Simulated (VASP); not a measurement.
**MgO: single point with LDA**

MgO:

```
Mg O
1.0
     0.00000    2.05371    2.05371
     2.05371    0.00000    2.05371
     2.05371    2.05371    0.00000
Mg O
1 1
Direct
  0.00000 0.00000 0.00000
  0.50000 0.50000 0.50000
```

* Program: VASP 6.6.1
* Task: single point
* Functional: LDA
* Potentials or basis: VASP PAW LDA potentials, release 64 (Mg_sv, O)
* Cutoff: 600 eV
* k mesh: 10 × 10 × 10
* Occupations: gaussian, width 0.01 eV
* Spin: no spin polarisation

The pressure is 7.5 GPa. The band gap on the k mesh is 5.45 eV, direct.

Levels at points of the mesh, in eV from the valence-band top:
| k point | band 5 | band 6 | band 7 | band 8 | band 9 | band 10 | band 11 | band 12 |
| --- | --- | --- | --- | --- | --- | --- | --- | --- |
| (0.00, 0.00, 0.00) | -17.40 | 0.00 | 0.00 | 0.00 | 5.45 | 15.93 | 15.93 | 15.93 |
| (0.50, 0.00, 0.00) | -15.80 | -5.03 | -0.76 | -0.76 | 8.22 | 13.28 | 16.78 | 16.78 |
| (0.50, 0.50, 0.00) | -15.56 | -4.44 | -1.47 | -1.47 | 8.95 | 10.60 | 13.70 | 19.80 |

Wall time 8.6 s on 1 thread of AMD EPYC 9R45 96-Core Processor (Zen 5), with other jobs on the host, peak memory 0.1 GiB.

Caveat: the cutoff is under 1.25 times the usual one of these potentials, so pressure, stress and relaxed cells hold a basis-set (Pulay) error. LDA gaps usually lie below the measured ones, often by a third to a half.

A second look at the settings:

There is a fault in the input of the VASP run above. ENCUT = 600 eV leaves little margin over the default cutoff (ENMAX) of the Mg_sv potential. An incomplete basis shows most in the stress, where it acts as a false pressure (Pulay stress), and so also in a relaxed cell. The usual choice for stresses is about 1.3 times the largest ENMAX.

So the calculation was run again with this line in the INCAR, all else as before:

```
ENCUT = 650
```

|  | first run | second run |
| --- | --- | --- |
| pressure (GPa) | 7.53 | 7.11 |
| gap on the k mesh (eV) | 5.45 | 5.45 |

With the change the pressure falls by 0.42 GPa. As far as this setting goes, the second run's values are the better ones. The other settings and the input cell are as before, and weren't tested.

Both runs used VASP 6.6.1, the later one in a build with local bug fixes that don't change this comparison. The second took 7.3 s on one core of an Intel Xeon 6975P-C, on a shared host.

The calculation was launched with:

```sh
cat potpaw_LDA.64/Mg_sv/POTCAR potpaw_LDA.64/O/POTCAR > POTCAR
mpirun -np 1 vasp_std > vasp.out
```
